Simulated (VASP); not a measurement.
# SnO2 (P4_2/mnm) in VASP: dielectric tensor with r2SCAN

Aim: the dielectric tensor of SnO2 with r2SCAN.

Everything below comes from runs of VASP 6.6.1. Logs are shortened: lines on timing, memory, paths and dates and some standing lists are left out, and cuts for length are marked.

**1. The cell of the first run**

The structure is tetragonal, space group P4_2/mnm (No. 136). Conventional cell: a = 4.761 Å, b = 4.761 Å, c = 3.200 Å, α = 90.00°, β = 90.00°, γ = 90.00°. Sn (site symmetry mmm) has 6 O at 2.06 to 2.07 Å within 2.7 Å. Within 2.7 Å of O (site symmetry m2m) lie 3 Sn at 2.06 to 2.07 Å and 1 O at 2.61 Å.

**2. Dielectric tensor, r2SCAN**

INCAR

```
SYSTEM = SnO2
PREC     = Accurate       ! precision mode
ENCUT    = 520            ! plane-wave cutoff, eV
EDIFF    = 1E-8           ! SCF threshold, eV
ISMEAR   = 0              ! smearing method
SIGMA    = 0.01           ! smearing width, eV
LREAL    = .FALSE.        ! projectors in reciprocal space
LASPH    = .TRUE.         ! aspherical terms in the spheres
NELM     = 100            ! most SCF steps
ALGO     = Normal         ! electronic algorithm
ISIF     = 2              ! what is computed and relaxed
LWAVE    = .FALSE.        ! write WAVECAR
LCHARG   = .FALSE.        ! write CHGCAR
METAGGA  = R2SCAN         ! meta-GGA
LMIXTAU  = .TRUE.       
LCALCEPS = .TRUE.
```

KPOINTS

```
Automatic mesh
0
G
  4 4 6
  0 0 0
```

POSCAR

```
SnO2
1.0
    4.7605761372      0.0000000000      0.0000000000
    0.0000000000      4.7605761372      0.0000000000
    0.0000000000      0.0000000000      3.2000777157
Sn O
2 4
Direct
    0.0000000000      0.0000000000      0.0000000000
    0.5000000000      0.5000000000      0.5000000000
    0.3058781046      0.3058781046      0.0000000000
    0.1941218954      0.8058781046      0.5000000000
    0.8058781046      0.1941218954      0.5000000000
    0.6941218954      0.6941218954      0.0000000000
```

Potentials or basis: VASP PAW PBE potentials, release 64 (Sn_d, O).

On the command line:

```bash
$ cat potpaw_PBE.64/Sn_d/POTCAR potpaw_PBE.64/O/POTCAR > POTCAR
$ mpirun -np 1 vasp_std > vasp.out
```

OUTCAR:

```text
SYSTEM = SnO2
   PREC = Accurate
   ENCUT = 520
   EDIFF = 1E-8
   ISMEAR = 0
   LREAL = .FALSE.
   LASPH = .TRUE.
   NELM = 100
   ISIF = 2
   METAGGA = R2SCAN

 ion  position               nearest neighbor table
   1  0.000  0.000  0.000-   3 2.06   6 2.06   5 2.07   4 2.07   4 2.07   5 2.07   2 3.73   2 3.73
                             2 3.73   2 3.73   2 3.73   2 3.73   2 3.73   2 3.73
   2  0.500  0.500  0.500-   4 2.06   5 2.06   3 2.07   6 2.07   3 2.07   6 2.07   1 3.73   1 3.73
                             1 3.73   1 3.73   1 3.73   1 3.73   1 3.73   1 3.73
   3  0.306  0.306  0.000-   1 2.06   2 2.07   2 2.07
   4  0.194  0.806  0.500-   2 2.06   1 2.07   1 2.07
   5  0.806  0.194  0.500-   2 2.06   1 2.07   1 2.07
   6  0.694  0.694  0.000-   1 2.06   2 2.07   2 2.07

  LATTYP: Found a simple tetragonal cell.
 ALAT       =     4.7605761372
 C/A-ratio  =     0.6722038727

  Lattice vectors:

 A1 = (   4.7605761372,   0.0000000000,   0.0000000000)
 A2 = (   0.0000000000,   4.7605761372,   0.0000000000)
 A3 = (   0.0000000000,   0.0000000000,   3.2000777157)

Analysis of symmetry for initial positions (statically):
=====================================================================
 Subroutine PRICEL returns:
 Original cell was already a primitive cell.

 Routine SETGRP: Setting up the symmetry group for a
 simple tetragonal supercell.

 Subroutine GETGRP returns: Found 16 space group operations
 (whereof  8 operations were pure point group operations)
 out of a pool of 16 trial point group operations.

The static configuration has the point symmetry D_2h.
 The point group associated with its full space group is D_4h.

Analysis of symmetry for dynamics (positions and initial velocities):
=====================================================================
 Subroutine PRICEL returns:
 Original cell was already a primitive cell.

 Routine SETGRP: Setting up the symmetry group for a
 simple tetragonal supercell.

 Subroutine GETGRP returns: Found 16 space group operations
 (whereof  8 operations were pure point group operations)
 out of a pool of 16 trial point group operations.

The dynamic configuration has the point symmetry D_2h.
 The point group associated with its full space group is D_4h.

 Subroutine INISYM returns: Found 16 space group operations
[... 161 lines left out ...]
 Fermi energy:         5.6278445157

 k-point     1 :       0.0000    0.0000    0.0000
  band No.  band energies     occupation
      1     -16.1808      2.00000
      2     -15.2679      2.00000
      3     -14.9676      2.00000
      4     -14.9676      2.00000
      5     -14.9453      2.00000
      6     -14.9063      2.00000
[... 805 lines left out ...]
     30   10000.0000      0.00000
     31   10000.0000      0.00000

------------------------ aborting loop because EDIFF is reached ----------------------------------------

            Ionic dipole moment: p[ion]=(   -33.32403   -33.32403   -41.60101 ) |e| Angst

 Total electronic dipole moment: p[elc]=(     4.76058     4.76058    -3.18727 ) |e| Angst

 MACROSCOPIC STATIC DIELECTRIC TENSOR (including local field effects)
 ------------------------------------------------------
           3.865476     0.000000     0.000000
          -0.000000     3.865476     0.000000
           0.000000     0.000000     4.196370
 ------------------------------------------------------

 PIEZOELECTRIC TENSOR (including local field effects) (e Angst)
          XX          YY          ZZ          XY          YZ          ZX
  --------------------------------------------------------------------------------
  x     0.00000     0.00000     0.00000     0.00000     0.00000     0.00000
  y     0.00000     0.00000     0.00000     0.00000     0.00000     0.00000
  z     0.00000     0.00000     0.00000     0.00000     0.00000     0.00000

 PIEZOELECTRIC TENSOR (including local field effects) (C/m^2)
          XX          YY          ZZ          XY          YZ          ZX
  --------------------------------------------------------------------------------
  x     0.00000     0.00000     0.00000     0.00000     0.00000     0.00000
  y     0.00000     0.00000     0.00000     0.00000     0.00000     0.00000
  z     0.00000     0.00000     0.00000     0.00000     0.00000     0.00000

 BORN EFFECTIVE CHARGES (including local field effects) (in |e|, cummulative output)
 ---------------------------------------------------------------------------------
 ion    1
    1     4.07975     0.40337     0.00000
    2     0.40337     4.07975     0.00000
    3     0.00000     0.00000     4.44238
 ion    2
    1     4.07975    -0.40337     0.00000
    2    -0.40337     4.07975     0.00000
    3     0.00000     0.00000     4.44238
 ion    3
    1    -2.03987    -0.66283     0.00000
    2    -0.66283    -2.03987     0.00000
    3     0.00000     0.00000    -2.22119
 ion    4
    1    -2.03987     0.66283     0.00000
    2     0.66283    -2.03987     0.00000
    3     0.00000     0.00000    -2.22119
 ion    5
    1    -2.03987     0.66283     0.00000
    2     0.66283    -2.03987     0.00000
    3     0.00000     0.00000    -2.22119
 ion    6
    1    -2.03987    -0.66283     0.00000
    2    -0.66283    -2.03987     0.00000
    3     0.00000     0.00000    -2.22119

  FORCE on cell =-STRESS in cart. coord.  units (eV):
  Direction    XX          YY          ZZ          XY          YZ          ZX
  --------------------------------------------------------------------------------------
  -------------------------------------------------------------------------------------
  Total        0.4028395      0.4028395      0.6637990      0.0000000      0.0000000      0.0000000
  in kB        8.8994481      8.8994481     14.6645124      0.0000000      0.0000000      0.0000000
  external PRESSURE =      10.8211362 kB  Pullay stress =       0.0000000 kB

 VOLUME and BASIS-vectors are now :
 -----------------------------------------------------------------------------
  energy-cutoff  :      520.00
  volume of cell :       72.52
      direct lattice vectors                 reciprocal lattice vectors
     4.760576137  0.000000000  0.000000000     0.210058609  0.000000000  0.000000000
     0.000000000  4.760576137  0.000000000     0.000000000  0.210058609  0.000000000
     0.000000000  0.000000000  3.200077716     0.000000000  0.000000000  0.312492411

 POSITION                                       TOTAL-FORCE (eV/Angst)
 -----------------------------------------------------------------------------------
      0.00000      0.00000      0.00000        -0.000000      0.000000     -0.000000
      2.38029      2.38029      1.60004        -0.000000      0.000000     -0.000000
      1.45616      1.45616      0.00000        -0.016675     -0.016675      0.000000
      0.92413      3.83644      1.60004         0.016675     -0.016675     -0.000000
      3.83644      0.92413      1.60004        -0.016675      0.016675     -0.000000
      3.30442      3.30442      0.00000         0.016675      0.016675     -0.000000
 -----------------------------------------------------------------------------------
    total drift:                                0.000000      0.000000     -0.000000

  FREE ENERGIE OF THE ION-ELECTRON SYSTEM (eV)
  ---------------------------------------------------
  free  energy   TOTEN  =       -84.5968638892 eV

  energy  without entropy=      -84.5968638892  energy(sigma->0) =      -84.59686389
```

stdout:

```text
POSCAR found type information on POSCAR SnO
 POSCAR found :  2 types and       6 ions
 scaLAPACK will be used
 -----------------------------------------------------------------------------
[... 111 lines left out ...]
 p_tot=( -0.286E+02 -0.286E+02 -0.448E+02 )
dp_tot=(  0.661E-06  0.114E-01 -0.243E-09 )  diag[e(oo)]=(    ---    3.84734    ---   )
 p_tot=( -0.286E+02 -0.286E+02 -0.448E+02 )
dp_tot=(  0.667E-06  0.114E-01 -0.243E-09 )  diag[e(oo)]=(    ---    3.85432    ---   )
 p_tot=( -0.286E+02 -0.286E+02 -0.448E+02 )
dp_tot=(  0.668E-06  0.115E-01 -0.244E-09 )  diag[e(oo)]=(    ---    3.85749    ---   )
 p_tot=( -0.286E+02 -0.286E+02 -0.448E+02 )
dp_tot=(  0.667E-06  0.115E-01 -0.244E-09 )  diag[ [...]
```

Run time: 75 min. Hardware: 1 thread of Oxide Virtual Turin-like, shared host; peak memory 0.4 GiB.

Results:

* Band gap on the k mesh: 1.79 eV
* Electronic dielectric tensor (diagonal): 3.87, 3.87, 4.20
* Born charges (mean of the diagonal): Sn +4.20; O -2.10 e

Electronic dielectric tensor:
```
3.87 0.00 0.00
0.00 3.87 0.00
0.00 0.00 4.20
```

Born effective charge tensors (e):
atom 1, Sn
```
4.08 0.40 0.00
0.40 4.08 0.00
0.00 0.00 4.44
```
atom 2, Sn
```
 4.08 -0.40  0.00
-0.40  4.08  0.00
 0.00  0.00  4.44
```
atom 3, O
```
-2.04 -0.66  0.00
-0.66 -2.04  0.00
 0.00  0.00 -2.22
```
atom 4, O
```
-2.04  0.66  0.00
 0.66 -2.04  0.00
 0.00  0.00 -2.22
```
atom 5, O
```
-2.04  0.66  0.00
 0.66 -2.04  0.00
 0.00  0.00 -2.22
```
atom 6, O
```
-2.04 -0.66  0.00
-0.66 -2.04  0.00
 0.00  0.00 -2.22
```

Dipole moments of the cell (e·Å, modulo the quantum; the electronic one includes what the last applied field induces): ionic -33.324, -33.324, -41.601; electronic 4.761, 4.761, -3.187

Caveat: the PAW data sets were made with another functional, which shifts forces and pressure a little; spin-orbit coupling is left out, which moves the levels of the heavy elements.

A second look at the settings:

The output of the VASP run above holds a warning:

```
One or more components of EFIELD_PEAD are too large for comfort. In
all probability, you are too near to the onset of Zener tunneling.
Possible SOLUTIONS:
) Choose a smaller electric field.
) Use a less dense grid of k-points.
```

The finite field is too strong for this gap and k mesh. Near the onset of Zener tunnelling the polarised state is no longer stable, and the response needn't be linear. A weaker field also needs a tight EDIFF, as the signal shrinks with it.

So the calculation was run again with this line in the INCAR, and nothing else changed:

```
EFIELD_PEAD = 0.002 0.002 0.002
```

The warning no longer appears.

|  | first run | second run |
| --- | --- | --- |
| electronic dielectric constant, mean of the diagonal | 3.98 | 3.97 |
| largest Born charge in size, mean of the diagonal (e) | 4.20 | 4.19 |

Here the values hardly move, which could only be known by checking.

Both runs used VASP 6.6.1, the later one in a build with local bug fixes. The second took 23 min on one core of an Intel Xeon Platinum 8375C, on a shared host.
